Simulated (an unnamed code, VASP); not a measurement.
# SnSe2 in two plane-wave programs, part 3 of 3

Wanted: the spread between two codes on one cell, functional and k mesh. The cell is taken from a series of runs on this material, whose earlier steps may have relaxed, scaled, displaced or heated it; both programs get it as it stands.

VASP 6.6.1 and the unnamed code.

So far: Starting point; the unnamed code: zone-centre phonons, PBE, pair 1; VASP: zone-centre phonons, PBE, pair 1; Comparison.

**5. The unnamed code: zone-centre phonons, PBE, pair 2**

Level of this step: the unnamed code beside VASP: Kohn-Sham DFT, plane waves, PBE (unnamed code).

Second derivatives magnify differences that forces hide, and they need a tight electronic threshold.

The cell is taken from a series of runs on this material, whose earlier steps may have relaxed, scaled, displaced or heated it; both programs get it as it stands.

Contents of input.yaml:

```yaml
crystal:
  lattice:
    - [3.83213684, 0.0, 0.0]
    - [-1.91606842, 3.3187278542, 0.0]
    - [0.0, 0.0, 30.46]
  atoms:
    - { symbol: Sn, position: [0.3333333333, 0.6666666667, 0.3282994091] }
    - { symbol: Se, position: [0.6666666667, 0.3333333333, 0.3848208896] }
    - { symbol: Se, position: [0.6666666667, 0.3333333333, 0.2717779285] }
  periodic: [true, true, false]
kpoints:
  mp_grid: { grid: [12, 12, 1] }
hamiltonian:
  xc: pbe
  pseudopotentials: { kind: paw, paw: { folder: soft_1 } }
scf:
  occupations: { method: gaussian, width: 0.1 }
output:
  eigenvalues: true
phonons:
  method: dfpt
```

Started as:

```
dft run input.yaml --threads 4 --pin off --max-ram 16384MiB --backend cpu --events-out ev --progress --plain --runs-dir out
```

Numbers of over 12 decimals in the logs are rounded to 6 here.

The log of the run:

```text
[...]
Crystal: 3 atoms, lattice volume = 387.385 Å³
Basis set: ecut = 420 eV, 7553 PW (Γ), exchange–correlation on 54×54×432 points (8 copies of the dense FFT grid, shifted against one another)
Bands: 28, of which v1, the nominal top of the filled ones, is band 23 counted from 1 (22 counted from 0)
Symmetry: 12 space group operations
[...]
k-point 42: bands = [... 19 lower, -9.1703, -9.0359, -7.3792, -6.1278, -4.7809, -2.8093, -0.8429, -0.3031, ... 1 higher]
  ° read free of the cell's end (the report's vacuum.weakly_bound_levels)
[...]
ASR residual: 8.614e-5 → 0.000e0 eV/Å²; symmetrization residual: 3.528e-5 eV/Å²
[...]
ASR residual per site (eV/Å²): 8.07e-5 2.92e-6 8.61e-5
  Γ frequencies (cm⁻¹): -89.30 -89.30 0.00 0.00 0.00 126.65 126.65 199.62 225.99
[...]
[key lines of the parts left out:]
SCF converged after 11 iterations
Free energy (F): -16962.689013 eV
Fermi energy:    -5.696535 eV
```

Elapsed: 1.8 min, on 4 threads of Arm Neoverse V1, shared host; peak memory 1.8 GiB.

**6. VASP: zone-centre phonons, PBE, pair 2**

The same cell, functional, mesh and smearing now go to VASP, with its own data sets.

Contents of INCAR:

```
SYSTEM = SnSe2
PREC = Accurate
ENCUT = 500
EDIFF = 1E-08
NELM = 120
ISMEAR = 0
SIGMA = 0.1
LREAL = .FALSE.
ALGO = Normal
GGA = PE
NBANDS = 19
LORBIT = 11
LWAVE = .FALSE.
LCHARG = .FALSE.
ISIF = 2
LDIPOL = .TRUE.
IDIPOL = 3
DIPOL = 0.5 0.5 0.328
LVHAR = .TRUE.
IBRION = 8
LASPH = .TRUE.
GGA_COMPAT = .FALSE.
NELMDL = -8
KPAR = 2
```

Contents of POSCAR:

```
SnSe2
1.0
    3.8321368400      0.0000000000      0.0000000000
   -1.9160684200      3.3187278542      0.0000000000
    0.0000000000      0.0000000000     30.4600000000
Sn Se
1 2
Direct
    0.3333333333      0.6666666667      0.3282994091
    0.6666666666      0.3333333334      0.3848208896
    0.6666666666      0.3333333334      0.2717779285
```

Contents of KPOINTS:

```
Automatic mesh
0
Gamma
12 12 1
0 0 0
```

The projector-augmented-wave data sets are Sn_d and Se (PBE family, release 64).

Started as:

```
mpirun -np 2 vasp_std
```

The log of the run:

```text
[... set-up lines as in an earlier step ...]
 entering main loop
       N       E                     dE             d eps       ncg     rms          rms(c)
DAV:   1     0.172803548916E+03    0.17280E+03   -0.10222E+04   874   0.989E+02
DAV:   2     0.941312954064E+01   -0.16339E+03   -0.16011E+03  1008   0.213E+02
DAV:   3    -0.109309129777E+02   -0.20344E+02   -0.20281E+02   933   0.848E+01
DAV:   4    -0.114337662033E+02   -0.50285E+00   -0.50218E+00   947   0.166E+01
[...]
DAV:  26    -0.110708504099E+02   -0.45061E-07    0.16648E-09   654   0.484E-05    0.305E-05
DAV:  27    -0.110708504358E+02   -0.25808E-07    0.16669E-09   682   0.413E-05    0.165E-05
DAV:  28    -0.110708504437E+02   -0.79576E-08    0.18191E-09   615   0.250E-05
   1 F= -.11070850E+02 E0= -.11069356E+02  d E =-.298865E-02
 Linear response reoptimize wavefunctions to high precision
DAV:   1    -0.110708504455E+02   -0.18172E-08    0.18588E-09   649   0.126E-05
DAV:   2    -0.110708504455E+02    0.54570E-11    0.18792E-09   493   0.621E-06
[...]
RMM:  11    -0.790063498820E-01   -0.94461E-07   -0.47611E-08  6040   0.259E-05    0.499E-06
RMM:  12    -0.790063753366E-01   -0.25455E-07    0.41321E-09  5799   0.145E-05    0.175E-06
RMM:  13    -0.790063746551E-01    0.68146E-09    0.51322E-09  5390   0.734E-06    0.707E-07
 first order change of Fermi-energy  -0.23892E-04
 force on displaced ion       2 direction 1 :   0.153   0.000  -0.001
 Linear response progress:
  Degree of freedom:   4/  4
       N       E                     dE             d eps       ncg     rms          rms(c)
RMM:   1    -0.130582102524E+00   -0.13058E+00    0.11806E-02  1714   0.168E+00
RMM:   2    -0.109889991836E+00    0.20692E-01   -0.11529E-02  1439   0.540E-01    0.193E-01
RMM:   3    -0.107989505878E+00    0.19005E-02   -0.70628E-03  1345   0.287E-01    0.156E-01
RMM:   4    -0.106637221199E+00    0.13523E-02   -0.82055E-04  1295   0.121E-01    0.431E-02
[...]
RMM:  22    -0.107002547138E+00   -0.59332E-07   -0.16010E-10  1390   0.775E-06    0.490E-07
RMM:  23    -0.107002569145E+00   -0.22007E-07   -0.82784E-10  1074   0.550E-06    0.163E-07
RMM:  24    -0.107002575888E+00   -0.67429E-08   -0.14007E-09   882   0.484E-06    0.113E-07
 first order change of Fermi-energy   0.43406E+00
 force on displaced ion       2 direction 3 :  -0.000  -0.000 -10.188
 Linear response finished
```

Parts of OUTCAR (step 6):

```text
  Total       -0.6670984     -0.6670984      0.0342780      0.0000000      0.0000000      0.0000000
  in kB       -2.7590394     -2.7590394      0.1417699      0.0000000      0.0000000      0.0000000
  external PRESSURE =      -1.7921030 kB  Pullay stress =       0.0000000 kB

 POSITION                                       TOTAL-FORCE (eV/Angst)
 -----------------------------------------------------------------------------------
     -0.00000      2.21249     10.00000         0.000000      0.000000     -0.000000
      1.91607      1.10624     11.72164         0.000000      0.000000      0.013552
      1.91607      1.10624      8.27836        -0.000000      0.000000     -0.013552
 -----------------------------------------------------------------------------------
    total drift:                                0.000000     -0.000000      0.000085

[... 2 further parts left out ...]
```

The gap is read on the k-mesh alone, so it is an upper bound where the band edges lie off the mesh. The gap is under twice the smearing width, so the edge states are partly filled and the run can't tell a small gap from a semimetal.

**7. Side by side**

What differs besides the data sets and the points named for the pairs above, as far as they apply: the data sets hold 46 valence electrons in the unnamed code (on its PAW soft_1 files) and 26 in VASP. Total energies have different zeros and are not compared.

Both answers:

```tsv
quantity	unnamed code	VASP	difference
frequency 3 of the sorted lists (cm⁻¹)	0.0	-45.6	+45.6
```

That frequency is where the two lists differ most. Here are all the zone-centre modes by rising frequency (cm⁻¹; imaginary ones negative). Three are rigid translations and should lie at zero:

```tsv
program	modes
unnamed code	-89.3, -89.3, 0.0, 0.0, 0.0, 126.7, 126.7, 199.6, 226.0
VASP	-89.3, -89.3, -45.6, -0.6, -0.6, 126.4, 126.4, 200.1, 221.4
```

Not compared: the zone-centre modes one by one (VASP has an acoustic mode far from zero). Where the cell holds vacuum, a pressure given here is an average over it and none of the material.

**8. Summary of results**

| Quantity | Value |
| --- | --- |
| difference in frequency 3 of the sorted lists (zone-centre phonons, PBE, pair 1) | 45 cm⁻¹ |
| difference in frequency 3 of the sorted lists (zone-centre phonons, PBE, pair 2) | 46 cm⁻¹ |

What this shows: The difference in frequency 3 of the sorted lists is 45 cm⁻¹ (zone-centre phonons, PBE, pair 1). The data sets hold unlike numbers of valence electrons (46 in the unnamed code and 26 in VASP), so part of the differences may come from the potentials. What causes the difference of the zone-centre phonons, PBE, pair 1 pair stays open here. What causes the difference of the zone-centre phonons, PBE, pair 2 pair stays open here. Such differences can come from data sets, numerical settings and the points named under the comparisons, not from the functional's error against experiment.

**Rerun: the dipole correction in a response run**

Step 3, named below, is in an earlier part.

The input of VASP's phonon run in step 3 combines linear response (IBRION = 8) with the dipole correction (LDIPOL). VASP doesn't warn of that, but in this version the combination can spoil the modes that move atoms along the normal. The modes show it: a free slab can be moved in any direction at no cost, so three of them must be zero, yet only two lie within 10 cm⁻¹ of zero.

The rerun leaves the dipole correction out. Changes to INCAR:

```diff
-LDIPOL = .TRUE.
-IDIPOL = 3
-DIPOL = 0.5 0.5 0.328
-LVHAR = .TRUE.
-KPAR = 2
+KPAR = 16
```

KPAR shares the k points among the ranks. Before and after:

| run | LDIPOL |
| --- | --- |
| first run | on |
| rerun | off |
| finite displacements | on |

The modes in cm⁻¹, with imaginary ones negative and each column sorted, so that a row need not be the same vibration throughout:

| no. | first run | rerun | finite displacements |
| --- | --- | --- | --- |
| 1 | -88.2 | -88.2 | -88.4 |
| 2 | -86.7 | -86.7 | -86.7 |
| 3 | -45.5 | -0.5 | -0.2 |
| 4 | -0.5 | 0.0 | -0.1 |
| 5 | 0.0 | 0.0 | 0.0 |
| 6 | 127.3 | 127.3 | 127.5 |
| 7 | 129.7 | 129.7 | 129.6 |
| 8 | 200.0 | 199.8 | 199.8 |
| 9 | 223.0 | 228.0 | 228.3 |

Finite displacements (IBRION = 6) are an independent check, and do work with the dipole correction. Row by row, the rerun and that check differ by at most 0.4 cm⁻¹. The first run was on 2 MPI ranks of AMD EPYC 7R43 (Zen 3), shared host. The new runs used another build of VASP 6.6.1, on 16 MPI ranks of AMD EPYC (Zen 3) in a virtual machine, shared host.

Other runs of this study shared this setting, and were rerun too (modes are numbered from the lowest):

| run | quantity | first | rerun |
| --- | --- | --- | --- |
| PBE phonon run, first cell vector 3.832 Å (step 6) | mode 3 (cm⁻¹) | -45.6 | -0.6 |
|  | mode 9 (cm⁻¹) | 221.4 | 226.3 |

Row by row, the first run and the rerun differ most at no. 3 (-45.5 against -0.5 cm⁻¹). These values supersede the first ones. Other numbers and conclusions above still rest on the first settings, and may be off too.

[Lines on the potential files, build, host, timing and source positions are cut from VASP's logs without a mark.]

[Logs are printed without paths, hosts, clocks, repeated set-up lines and the standing remarks that a program may print on its own settings, such as how far it seeks lower states.]

[Hosts, paths, dates, database ids (printed as entryN), source tags and the programs' standing remarks are cut or masked in the printed files.]

[VASP runs that did not converge can be left out without a line of their own.]
